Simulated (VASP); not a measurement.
# Os4C (Im-3m) in VASP: relaxation of cell and atoms with PBE

Aim: the relaxation of cell and atoms of Os4C with PBE.

All numbers are computed with VASP 6.6.1; they aren't measurements. Logs are shortened: lines on timing, memory, paths and dates and some standing lists are left out, and cuts for length are marked.

## 1. The cell of the first run

Symmetry: Im-3m, No. 229, cubic system. The conventional cell has a = 5.204 Å, b = 5.204 Å, c = 5.204 Å, α = 90.00°, β = 90.00°, γ = 90.00°. Within 3.0 Å of Os (site symmetry -3m) lie 2 C at 2.25 Å and 6 Os at 2.60 Å. C (site symmetry m-3m) has 8 Os at 2.25 Å within 3.0 Å.

The cell was generated, and may not be a known phase.

## 2. Relaxation of cell and atoms, PBE

INCAR reads:

```
  PREC = Accurate
  ENCUT = 600
  EDIFF = 1E-6
  ISMEAR = 0
  SIGMA = 0.1
  LREAL = False
  LASPH = True
  NELM = 100
  ALGO = Normal
  ISIF = 3
  LWAVE = False
  LCHARG = False
  GGA = PE
  IBRION = 2
  NSW = 100
  EDIFFG = -0.01
```

KPOINTS reads:

```
Automatic mesh
0
Gamma
  10 10 10
```

POSCAR reads:

```
Os4C
1.0
   -2.6019886126      2.6019886126      2.6019886126
    2.6019886126     -2.6019886126      2.6019886126
    2.6019886126      2.6019886126     -2.6019886126
Os C
4 1
Direct
    0.5000000000      0.5000000000      0.5000000000
    0.0000000000      0.0000000000      0.5000000000
    0.0000000000      0.5000000000      0.0000000000
    0.5000000000      0.0000000000      0.0000000000
    0.0000000000      0.0000000000      0.0000000000
```

Potentials or basis: VASP PAW PBE potentials, release 64 (Os, C).

The run is started by

```console
$ cat potpaw_PBE.64/Os/POTCAR potpaw_PBE.64/C/POTCAR > POTCAR
$ mpirun -np 1 vasp_std > vasp.out
```

OUTCAR:

```text
PREC = Accurate
   ENCUT = 600
   EDIFF = 1E-6
   ISMEAR = 0
   LREAL = False
   LASPH = True
   NELM = 100
   ISIF = 3
   GGA = PE
   IBRION = 2
   NSW = 100
   EDIFFG = -0.01

 ion  position               nearest neighbor table
   1  0.500  0.500  0.500-   5 2.25   5 2.25   4 2.60   2 2.60   4 2.60   3 2.60   2 2.60   3 2.60

   2  0.000  0.000  0.500-   5 2.25   5 2.25   4 2.60   1 2.60   3 2.60   3 2.60   4 2.60   1 2.60

   3  0.000  0.500  0.000-   5 2.25   5 2.25   4 2.60   1 2.60   2 2.60   2 2.60   1 2.60   4 2.60

   4  0.500  0.000  0.000-   5 2.25   5 2.25   3 2.60   1 2.60   1 2.60   2 2.60   2 2.60   3 2.60

   5  0.000  0.000  0.000-   1 2.25   2 2.25   3 2.25   4 2.25   2 2.25   3 2.25   4 2.25   1 2.25

  LATTYP: Found a body centered cubic cell.
 ALAT       =     5.2039772252

  Lattice vectors:

 A1 = (  -2.6019886126,   2.6019886126,   2.6019886126)
 A2 = (   2.6019886126,  -2.6019886126,   2.6019886126)
 A3 = (   2.6019886126,   2.6019886126,  -2.6019886126)

Analysis of symmetry for initial positions (statically):
=====================================================================
 Subroutine PRICEL returns:
 Original cell was already a primitive cell.

 Routine SETGRP: Setting up the symmetry group for a
 body centered cubic supercell.

 Subroutine GETGRP returns: Found 48 space group operations
 (whereof 48 operations were pure point group operations)
 out of a pool of 48 trial point group operations.

The static configuration has the point symmetry O_h .

Analysis of symmetry for dynamics (positions and initial velocities):
=====================================================================
 Subroutine PRICEL returns:
 Original cell was already a primitive cell.

 Routine SETGRP: Setting up the symmetry group for a
 body centered cubic supercell.

 Subroutine GETGRP returns: Found 48 space group operations
 (whereof 48 operations were pure point group operations)
 out of a pool of 48 trial point group operations.

The dynamic configuration has the point symmetry O_h .

 Subroutine INISYM returns: Found 48 space group operations
 (whereof 48 operations are pure point group operations),
 and found     1 'primitive' translations

----------------------------------------------------------------------------------------

                                     Primitive cell

  volume of cell :      70.4654

  direct lattice vectors                    reciprocal lattice vectors
    -2.601988613  2.601988613  2.601988613     0.000000000  0.192160718  0.192160718
     2.601988613 -2.601988613  2.601988613     0.192160718  0.000000000  0.192160718
     2.601988613  2.601988613 -2.601988613     0.192160718  0.192160718  0.000000000

  length of vectors
     4.506776478  4.506776478  4.506776478     0.271756294  0.271756294  0.271756294

  position of ions in fractional coordinates (direct lattice)
     0.500000000  0.500000000  0.500000000
     0.000000000  0.000000000  0.500000000
     0.000000000  0.500000000  0.000000000
     0.500000000  0.000000000  0.000000000
     0.000000000  0.000000000  0.000000000

  ion indices of the primitive-cell ions
   primitive index   ion index
                 1           1
                 2           2
                 3           3
                 4           4
                 5           5

----------------------------------------------------------------------------------------

 KPOINTS: Automatic mesh

Automatic generation of k-mesh.
 Grid dimensions read from file:
 generate k-points for:   10   10   10

 Generating k-lattice:

  Cartesian coordinates                     Fractional coordinates (reciprocal lattice)
     0.000000000  0.019216072  0.019216072     0.100000000  0.000000000  0.000000000
     0.019216072  0.000000000  0.019216072     0.000000000  0.100000000  0.000000000
     0.019216072  0.019216072  0.000000000     0.000000000  0.000000000  0.100000000

  Length of vectors
     0.027175629  0.027175629  0.027175629

  Shift w.r.t. Gamma in fractional coordinates (k-lattice)
     0.000000000  0.000000000  0.000000000

 Subroutine IBZKPT returns following result:
 ===========================================

 Found     47 irreducible k-points:

 Following reciprocal coordinates:
            Coordinates               Weight
  0.000000  0.000000  0.000000      1.000000
  0.100000  0.000000  0.000000     12.000000
  0.200000  0.000000  0.000000     12.000000
  0.300000  0.000000  0.000000     12.000000
  0.400000  0.000000  0.000000     12.000000
  0.500000  0.000000  0.000000      6.000000
[... 16 lines left out ...]
  0.300000  0.300000  0.100000      8.000000
 -0.300000  0.300000  0.100000     24.000000
 [... further k-points ...]
   k-points           NKPTS =     47   k-points in BZ     NKDIM =     47   number of bands    NBANDS=     22
   number of dos      NEDOS =    301   number of ions     NIONS =      5
   total plane-waves  NPLWV =  46656
   dimension x,y,z NGX =    36 NGY =   36 NGZ =   36
   dimension x,y,z NGXF=    72 NGYF=   72 NGZF=   72
   ions per type =               4   1
   NGX,Y,Z   is equivalent  to a cutoff of  13.28, 13.28, 13.28 a.u.
   NGXF,Y,Z  is equivalent  to a cutoff of  26.56, 26.56, 26.56 a.u.
 SYSTEM =  unknown system
   PREC   = accura    normal or accurate (medium, high low for compatibility)
   ISTART =      0    job   : 0-new  1-cont  2-samecut
   ICHARG =      2    charge: 1-file 2-atom 10-const
   ISPIN  =      1    spin polarized calculation?
   LNONCOLLINEAR =      F non collinear calculations
   LSORBIT =      F    spin-orbit coupling
   LASPH  =      T    aspherical Exc in radial PAW
   ENCUT  =  600.0 eV  44.10 Ry    6.64 a.u.   9.00  9.00  9.00*2*pi/ulx,y,z
   NELM   =    100;   NELMIN=  2; NELMDL= -5     # of ELM steps
   EDIFF  = 0.1E-05   stopping-criterion for ELM
   LREAL  =      F    real-space projection
   EDIFFG = -.1E-01   stopping-criterion for IOM
   NSW    =    100    number of steps for IOM
   IBRION =      2    ionic relax: 0-MD 1-quasi-New 2-CG
   NFREE  =      1    steps in history (QN), initial steepest desc. (CG)
   ISIF   =      3    stress and relaxation
   ISYM   =      2    0-nonsym 1-usesym 2-fastsym
   POTIM  = 0.5000    time-step for ionic-motion
   TEBEG  =    0.0;   TEEND  =   0.0 temperature during run
   PSTRESS=    0.0 pullay stress
   NELECT =      36.0000    total number of electrons
   NUPDOWN=      -1.0000    fix difference up-down
   EMIN   =  10.00;   EMAX   =-10.00  energy-range for DOS
   EFERMI =   0.00;   METHOD = LEGACY
   ISMEAR =     0;   SIGMA  =   0.10  broadening in eV -4-tet -1-fermi 0-gaus
   EFERMI_NEDOS =   21; number of points for ismear=-14 and -15
   IALGO  =     38    algorithm
   IMIX   =      4    mixing-type and parameters
     AMIX     =   0.40;   BMIX     =  1.00
     AMIX_MAG =   1.60;   BMIX_MAG =  1.00
  volume/ion in A,a.u.               =      14.09        95.10
  Fermi-wavevector in a.u.,A,eV,Ry     =   1.308731  2.473142 23.303731  1.712776
  Thomas-Fermi vector in A             =   2.439378
   LORBIT       =      0    0 simple, 1 ext, 2 COOP (PROOUT), +10 PAW based schemes
   GGA     = PE    functional components
   LHFCALC =     F    Hartree Fock is set to
   AEXX    =    0.0000 exact exchange contribution
   IVDW    =     0    specifies the selected vdW correction
   LEPSILON=     F    determine dielectric tensor
   LRPA    =     F    only Hartree local field effects (RPA)
 conjugate gradient relaxation of ions
 non-spin polarized calculation
 Gauss-broadening in eV      SIGMA  =   0.10
  energy-cutoff  :      600.00
  volume of cell :       70.47
 maximum number of plane-waves:      2384
   NGX = 19   NGY = 19   NGZ = 19

--------------------------------------- Ionic step        1  -------------------------------------------

 number of electron      36.0000003 magnetization

 Free energy of the ion-electron system (eV)
  ---------------------------------------------------
  ext. energy  EPLUGINS =         0.00000000
  ---------------------------------------------------
  free energy    TOTEN  =       -47.37426766 eV

  energy without entropy =      -47.34316181  energy(sigma->0) =      -47.35871473

------------------------ aborting loop because EDIFF is reached ----------------------------------------

  FORCE on cell =-STRESS in cart. coord.  units (eV):
  Direction    XX          YY          ZZ          XY          YZ          ZX
  --------------------------------------------------------------------------------------
  -------------------------------------------------------------------------------------
  Total        0.3455451      0.3455451      0.3455451      0.0000000      0.0000000      0.0000000
  in kB        7.8566815      7.8566815      7.8566815      0.0000000      0.0000000      0.0000000
  external PRESSURE =       7.8566815 kB  Pullay stress =       0.0000000 kB
[... 63 lines left out ...]
  energy  without entropy=      -47.3392714803  energy(sigma->0) =      -47.35506632

--------------------------------------- Ionic step        3  -------------------------------------------

 number of electron      36.0000003 magnetization

 Free energy of the ion-electron system (eV)
  ---------------------------------------------------
  ext. energy  EPLUGINS =         0.00000000
  ---------------------------------------------------
  free energy    TOTEN  =       -47.37469264 eV

  energy without entropy =      -47.34346666  energy(sigma->0) =      -47.35907965

 E-fermi :   7.6722     XC(G=0): -13.0786

 val. band max:        7.6680872733   @ k =   0.2000   0.2000   0.0000
 cond. band min:       7.6820379702   @ k =   0.2000   0.1000   0.1000
 fundamental gap:      0.0139506969
 Fermi energy:         7.6721804404

 k-point     1 :       0.0000    0.0000    0.0000
  band No.  band energies     occupation
      1      -6.6801      2.00000
      2      -0.2013      2.00000
      3       1.2800      2.00000
      4       1.2800      2.00000
      5       1.9720      2.00000
      6       1.9720      2.00000
[... 574 lines left out ...]
      6       2.3129      2.00000
[... 14 lines left out ...]
     21       9.2129      0.00000
     22       9.3970      0.00000

 [... further k-points ...]

------------------------ aborting loop because EDIFF is reached ----------------------------------------

  FORCE on cell =-STRESS in cart. coord.  units (eV):
  Direction    XX          YY          ZZ          XY          YZ          ZX
  --------------------------------------------------------------------------------------
  -------------------------------------------------------------------------------------
  Total        0.0059902      0.0059902      0.0059902     -0.0000000     -0.0000000      0.0000000
  in kB        0.1358619      0.1358619      0.1358619     -0.0000000     -0.0000000      0.0000000
  external PRESSURE =       0.1358619 kB  Pullay stress =       0.0000000 kB
[... 20 lines left out ...]
  FREE ENERGIE OF THE ION-ELECTRON SYSTEM (eV)
  ---------------------------------------------------
  free  energy   TOTEN  =       -47.3746926366 eV

  energy  without entropy=      -47.3434666594  energy(sigma->0) =      -47.35907965

 reached required accuracy - stopping structural energy minimisation
```

Run time: 2.4 min. Hardware: 1 thread of Intel Xeon Platinum 8259CL at 2.50GHz (Skylake/Cascade Lake), shared host; peak memory 0.27 GiB.

Results:

```
Free energy                           : -47.3747 eV
Relaxed volume                        : 14.13 Å³/atom
Relaxed cell                          : a = 4.511 Å, b = 4.511 Å, c = 4.511 Å, α = 109.47°, β = 109.47°, γ = 109.47°
Space group after relaxing (to 0.1 Å) : Im-3m (No. 229)
Energy gained by relaxing             : 0.1 meV/atom
Ionic steps                           : 3
Pressure after relaxing               : 0.0 GPa
```

The path:
```
step  energy change (eV)  largest force (eV/Å)  pressure (GPa)  volume (Å³)
   1              0.0000                0.0000            0.79        70.47
   2              0.0034                0.0000           -2.28        71.17
   3             -0.0004                0.0000            0.01        70.64
```

Final structure:
```cif
data_structure
_symmetry_space_group_name_H-M 'P 1'
_symmetry_Int_Tables_number 1
_cell_length_a 4.5105
_cell_length_b 4.5105
_cell_length_c 4.5105
_cell_angle_alpha 109.471
_cell_angle_beta 109.471
_cell_angle_gamma 109.471
_cell_volume 70.64
loop_
_atom_site_label
_atom_site_type_symbol
_atom_site_fract_x
_atom_site_fract_y
_atom_site_fract_z
_atom_site_occupancy
Os1 Os 0.50000 0.50000 0.50000 1
Os2 Os 0.00000 0.00000 0.50000 1
Os3 Os 0.00000 0.50000 0.00000 1
Os4 Os 0.50000 0.00000 0.00000 1
C1 C 0.00000 0.00000 0.00000 1
```

Caveat: the highest band isn't always empty, so the run may have too few bands; spin-orbit coupling is left out, which moves the levels of the heavy elements.

Checking the settings:

There is a warning in the output of the VASP run above:

```
Your highest band is occupied at some k-points! Unless you are
performing a calculation for an insulator or semiconductor, without
unoccupied bands, you have included TOO FEW BANDS!! Please increase
the parameter NBANDS in file INCAR to ensure that the highest band
is unoccupied at all k-points. It is always recommended to include
a few unoccupied bands to accelerate the convergence of
molecular-dynamics runs (even for insulators or semiconductors),
since the presence of unoccupied bands improves wavefunction
prediction and helps to suppress 'band-crossings'.
```

With 22 bands the highest one wasn't always empty. A run without an empty band can't tell whether further states should be occupied, and if they should, its results are off.

The run was repeated with this line in the INCAR, and nothing else changed:

```
NBANDS = 31
```

The warning no longer appears.

|  | first run | second run |
| --- | --- | --- |
| energy per atom, σ → 0 (eV) | -9.4718 | -9.4720 |
| relaxed volume per atom (Å³) | 14.13 | 14.13 |
| relaxed length of the first cell vector (Å) | 4.511 | 4.511 |

Here the values hardly move, which could only be known by checking.

Both runs used VASP 6.6.1, the later one in a build with local bug fixes. The second took 104 s on one core of an Intel Xeon 6975P-C, on a shared host.
